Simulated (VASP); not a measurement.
# SnO (Pm-3m) in VASP: G0W0 quasiparticle levels with LDA

Aim: the G0W0 quasiparticle levels of SnO with LDA.

Program: VASP 6.6.1. These are calculated values, not measurements. Logs are shortened: lines on timing, memory, paths and dates and some standing lists are left out, and cuts for length are marked.

## (1) The cell of the first run

The structure is cubic, space group Pm-3m (No. 221). Conventional cell: a = 3.103 Å, b = 3.103 Å, c = 3.103 Å, α = 90.00°, β = 90.00°, γ = 90.00°. Sn (site symmetry m-3m) has 8 O at 2.69 Å and 6 Sn at 3.10 Å within 3.5 Å. O (site symmetry m-3m) has 8 Sn at 2.69 Å and 6 O at 3.10 Å within 3.5 Å.

## (2) G0W0 quasiparticle levels, LDA

The input, POSCAR:

```
SnO
1.0
    3.1034067823      0.0000000000      0.0000000000
    0.0000000000      3.1034067823      0.0000000000
    0.0000000000      0.0000000000      3.1034067823
Sn O
1 1
Direct
    0.0000000000      0.0000000000      0.0000000000
    0.5000000000      0.5000000000      0.5000000000
```

The input, INCAR.step1:

```
PREC = Accurate
ENCUT = 500
EDIFF = 1E-8
ISMEAR = 0
SIGMA = 0.01
LREAL = False
LASPH = True
NELM = 60
ALGO = Normal
LWAVE = True
LCHARG = False
```

The input, INCAR.step2:

```
PREC = Accurate
ENCUT = 500
EDIFF = 1E-8
ISMEAR = 0
SIGMA = 0.01
LREAL = False
LASPH = True
NELM = 1
ALGO = Exact
LWAVE = True
LCHARG = False
NBANDS = 70
LOPTICS = True
ISTART = 1
```

The input, INCAR.step3:

```
PREC = Accurate
ENCUT = 500
EDIFF = 1E-8
ISMEAR = 0
SIGMA = 0.01
LREAL = False
LASPH = True
ALGO = EVGW0
LWAVE = False
LCHARG = False
NELMGW = 1
NBANDS = 70
ENCUTGW = 80.0
NOMEGA = 48
PRECFOCK = Fast
ISTART = 1
NBANDSGW = 18
```

The input, KPOINTS:

```
regular mesh
0
Gamma
  4 4 4
```

Potentials or basis: VASP PAW LDA potentials, release 64 (Sn_d_GW, O_GW).

Launch:

```sh
cat potpaw_LDA.64/Sn_d_GW/POTCAR potpaw_LDA.64/O_GW/POTCAR > POTCAR
cp INCAR.step1 INCAR
mpirun -np 1 vasp_std > vasp.out
cp INCAR.step2 INCAR
mpirun -np 1 vasp_std > vasp.out
cp INCAR.step3 INCAR
mpirun -np 1 vasp_std > vasp.out
```

OUTCAR:

```text
PREC = Accurate
   ENCUT = 500
   EDIFF = 1E-8
   ISMEAR = 0
   LREAL = False
   LASPH = True
   NELMGW = 1
   ENCUTGW = 80.0
   PRECFOCK = Fast
   ISTART = 1

 ion  position               nearest neighbor table
   1  0.000  0.000  0.000-
   2  0.500  0.500  0.500-

  LATTYP: Found a simple cubic cell.
 ALAT       =     3.1034067823

  Lattice vectors:

 A1 = (   3.1034067823,   0.0000000000,   0.0000000000)
 A2 = (   0.0000000000,   3.1034067823,   0.0000000000)
 A3 = (   0.0000000000,   0.0000000000,   3.1034067823)

Analysis of symmetry for initial positions (statically):
=====================================================================
 Subroutine PRICEL returns:
 Original cell was already a primitive cell.

 Routine SETGRP: Setting up the symmetry group for a
 simple cubic supercell.

 Subroutine GETGRP returns: Found 48 space group operations
 (whereof 48 operations were pure point group operations)
 out of a pool of 48 trial point group operations.

The static configuration has the point symmetry O_h .

Analysis of symmetry for dynamics (positions and initial velocities):
=====================================================================
 Subroutine PRICEL returns:
 Original cell was already a primitive cell.

 Routine SETGRP: Setting up the symmetry group for a
 simple cubic supercell.

 Subroutine GETGRP returns: Found 48 space group operations
 (whereof 48 operations were pure point group operations)
 out of a pool of 48 trial point group operations.

The dynamic configuration has the point symmetry O_h .

 Subroutine INISYM returns: Found 48 space group operations
 (whereof 48 operations are pure point group operations),
 and found     1 'primitive' translations

----------------------------------------------------------------------------------------

                                     Primitive cell

  volume of cell :      29.8893

  direct lattice vectors                    reciprocal lattice vectors
     3.103406782  0.000000000  0.000000000     0.322226530  0.000000000  0.000000000
[... 43 lines left out ...]
  0.000000  0.000000  0.000000      1.000000
  0.250000  0.000000  0.000000      6.000000
  0.500000  0.000000  0.000000      3.000000
  0.250000  0.250000  0.000000     12.000000
  0.500000  0.250000  0.000000     12.000000
  0.500000  0.500000  0.000000      3.000000
  0.250000  0.250000  0.250000      8.000000
  0.500000  0.250000  0.250000     12.000000
  0.500000  0.500000  0.250000      6.000000
  0.500000  0.500000  0.500000      1.000000
   k-points           NKPTS =     10   k-points in BZ     NKDIM =     64   number of bands    NBANDS=     70
   number of dos      NEDOS =    301   number of ions     NIONS =      2
   total plane-waves  NPLWV =  13824
   dimension x,y,z NGX =    24 NGY =   24 NGZ =   24
   dimension x,y,z NGXF=    48 NGYF=   48 NGZF=   48
   ions per type =               1   1
   NGX,Y,Z   is equivalent  to a cutoff of  12.86, 12.86, 12.86 a.u.
   NGXF,Y,Z  is equivalent  to a cutoff of  25.71, 25.71, 25.71 a.u.
 SYSTEM =  unknown system
   PREC   = accura    normal or accurate (medium, high low for compatibility)
   ISTART =      1    job   : 0-new  1-cont  2-samecut
   ICHARG =      0    charge: 1-file 2-atom 10-const
   ISPIN  =      1    spin polarized calculation?
   LNONCOLLINEAR =      F non collinear calculations
   LSORBIT =      F    spin-orbit coupling
   LASPH  =      T    aspherical Exc in radial PAW
   ENCUT  =  500.0 eV  36.75 Ry    6.06 a.u.   5.66  5.66  5.66*2*pi/ulx,y,z
   NELM   =     60;   NELMIN=  2; NELMDL=  0     # of ELM steps
   EDIFF  = 0.1E-07   stopping-criterion for ELM
   LREAL  =      F    real-space projection
   EDIFFG = 0.1E-06   stopping-criterion for IOM
   NSW    =      0    number of steps for IOM
   IBRION =     -1    ionic relax: 0-MD 1-quasi-New 2-CG
   NFREE  =      0    steps in history (QN), initial steepest desc. (CG)
   ISIF   =      0    stress and relaxation
   ISYM   =      3    0-nonsym 1-usesym 2-fastsym
   POTIM  = 0.5000    time-step for ionic-motion
   TEBEG  =    0.0;   TEEND  =   0.0 temperature during run
   PSTRESS=    0.0 pullay stress
   NELECT =      20.0000    total number of electrons
   NUPDOWN=      -1.0000    fix difference up-down
   EMIN   =  10.00;   EMAX   =-10.00  energy-range for DOS
   EFERMI =   0.00;   METHOD = LEGACY
   ISMEAR =     0;   SIGMA  =   0.01  broadening in eV -4-tet -1-fermi 0-gaus
   EFERMI_NEDOS =   21; number of points for ismear=-14 and -15
   IALGO  =     38    algorithm
   IMIX   =      4    mixing-type and parameters
     AMIX     =   0.40;   BMIX     =  1.00
     AMIX_MAG =   1.60;   BMIX_MAG =  1.00
  volume/ion in A,a.u.               =      14.94       100.85
  Fermi-wavevector in a.u.,A,eV,Ry     =   1.431900  2.705899 27.896550  2.050339
  Thomas-Fermi vector in A             =   2.551586
   LORBIT       =      0    0 simple, 1 ext, 2 COOP (PROOUT), +10 PAW based schemes
   GGA     = CA    functional components
   LHFCALC =     T    Hartree Fock is set to
   PRECFOCK=fast      Normal, Fast or Accurate (Low or Medium for compatibility)
   ENCUT4O =  -1.0   cutoff for four orbital integrals eV
   NKREDX  =     1    reduce k-point grid by
   NKREDY  =     1    reduce k-point grid by
   NKREDZ  =     1    reduce k-point grid by
   AEXX    =    1.0000 exact exchange contribution
   HFSCREEN=    0.0000 screening length (either q_TF or 0.3 A-1)
   HFSCREENC=   0.0000 screening length for correlation (either q_TF or 0.3 A-1)
   ENCUTFOCK=  -1.0 apply spherical cutoff to Coloumb kernel
   IVDW    =     0    specifies the selected vdW correction
   LEPSILON=     F    determine dielectric tensor
   LRPA    =     F    only Hartree local field effects (RPA)
   LRPAFORCE           =     F    calculate RPA forces
   ENCUTGW             =  80.0    cutoff for response function in eV
   ENCUTGWSOFT         =  64.0    soft cutoff for Coulomb kernel in GW response function in eV
   ENCUTLF             =  -1.0    cutoff for local field effects
   NELMGW              =     1    number of iterations in solving QP/BSE equation
   NELMHF              =     1    number of iterations in the inner HF iteration
   NKREDLFX            =     1    NKREDLFY  =   1   NKREDLFZ  =   1
 non-spin polarized calculation
 Gauss-broadening in eV      SIGMA  =   0.01
  energy-cutoff  :      500.00
  volume of cell :       29.89
 maximum number of plane-waves:       770
 NGX is ok and might be reduce to    24
  NGX = 14; NGY = 14; NGZ = 14
   NGX = 11   NGY = 11   NGZ = 11
 maximum number of plane-waves:        57
 NGX is ok and might be reduce to    10

 QP shifts <psi_nk| G(iteration)W_0 |psi_nk>: iteration 1
 for sc-GW calculations column KS-energies equals QP-energies in previous step
 and V_xc(KS)=  KS-energies - (<T + V_ion + V_H > + <T+V_H+V_ion>^1  + <V_x>^1)

 k-point   1 :       0.0000    0.0000    0.0000
  band No.  KS-energies  QP-energies   sigma(KS)   V_xc(KS)     V^pw_x(r,r')   Z            occupation Imag(sigma)

      1     -15.6575     -18.0661     -20.7888     -17.3011     -26.8603       0.6906       2.0000       0.3538
      2     -15.6575     -18.0661     -20.7888     -17.3011     -26.8603       0.6906       2.0000       0.3538
      3     -15.2740     -17.7459     -21.1024     -17.5425     -27.1301       0.6944       2.0000       0.3095
      4     -15.2740     -17.7459     -21.1024     -17.5425     -27.1301       0.6944       2.0000       0.3095
      5     -15.2740     -17.7459     -21.1024     -17.5425     -27.1301       0.6944       2.0000       0.3095
      6     -11.8709     -12.2599     -18.0729     -17.4315     -28.6676       0.6065       2.0000       1.6204
[... 195 lines left out ...]
      4     -15.1889     -17.6656     -21.1588     -17.6094     -27.1357       0.6978       2.0000       0.3069
      5     -15.1889     -17.6656     -21.1588     -17.6094     -27.1357       0.6978       2.0000       0.3069
      6     -10.3373     -10.8885     -20.4353     -19.4981     -30.9619       0.5882       2.0000       1.1888
[... 10 lines left out ...]
     17      25.7159      26.8304     -11.5748     -12.9801      -5.1387       0.7931       0.0000      -0.8590
     18      31.4793      33.1318     -10.4877     -12.6081      -3.9306       0.7794       0.0000      -1.1266
```

OUTCAR.step2:

```text
PREC = Accurate
   ENCUT = 500
   EDIFF = 1E-8
   ISMEAR = 0
   LREAL = False
[... 788 lines left out ...]
     0.00000    29.80421    29.80421    29.80421     0.00000    -0.00000     0.00000
     1.24824    14.05503    14.05503    14.05503     0.00000    -0.00000     0.00000
     2.49649    15.74793    15.74793    15.74793     0.00000    -0.00000    -0.00000
     3.74473   -29.67372   -29.67372   -29.67372     0.00000     0.00000     0.00000
     4.99297    -6.95224    -6.95224    -6.95224    -0.00000    -0.00000     0.00000
     6.24122    -5.63301    -5.63301    -5.63301    -0.00000    -0.00000     0.00000
[... 92 lines left out ...]
   122.32786     0.91861     0.91861     0.91861     0.00000     0.00000    -0.00000
   123.57611     0.92067     0.92067     0.92067     0.00000     0.00000    -0.00000
```

It took 88 s on 1 thread of Intel Xeon 6975P-C, shared host; peak memory 0.28 GiB.

Results:

| Property | Result |
| --- | --- |
| Band gap on the k mesh, mean-field level | 0.42 eV, indirect (least direct gap 1.23 eV) |
| Quasiparticle gap | 0.37 eV |
| Least direct quasiparticle gap | 1.50 eV |

Caveat: the k points lie up to 0.51 Å⁻¹ apart; screening cutoff and mesh are small and nothing is extrapolated, so the quasiparticle values aren't converged; spin-orbit coupling is left out, which moves the levels of the heavy elements. A k mesh can miss the band edges.

Refining the calculation:

The output of the VASP run above holds a warning:

```
Automatic setting of frequency mesh for GW failed. Frequency mesh
properly not suitable for determining QP energies. Consider
increasing number of kpoints.
```

The frequency grid, with NOMEGA = 48 and OMEGAMAX left to VASP, is too coarse for a Kohn–Sham gap of 0.42 eV. The warning speaks of k-points, but it appears when OMEGAMAX/NOMEGA is more than about half the Kohn–Sham gap, and a denser frequency grid ends it on the same k mesh.

The run was repeated with these lines in the INCAR, and nothing else changed:

```
NOMEGA = 160
OMEGAMAX = 30
```

The warning no longer appears. A third run, with NOMEGA = 256, tests whether that is enough.

|  | first run | second run | third run |
| --- | --- | --- | --- |
| quasiparticle gap (eV) | 0.37 | 0.38 | 0.37 |
| least direct quasiparticle gap (eV) | 1.50 | 1.44 | 1.43 |

Here the coarse grid did little harm: the three values of the gap lie within 0.01 eV, and those of the direct gap within 0.07 eV. That could only be known by checking. The k mesh, the bands and the response cutoff are unchanged, so this says nothing about their convergence.

All runs used VASP 6.6.1, the later ones in a build with local bug fixes that don't change this comparison. The second took 105 s on one core of an Intel Xeon Platinum 8375C, on a shared host.
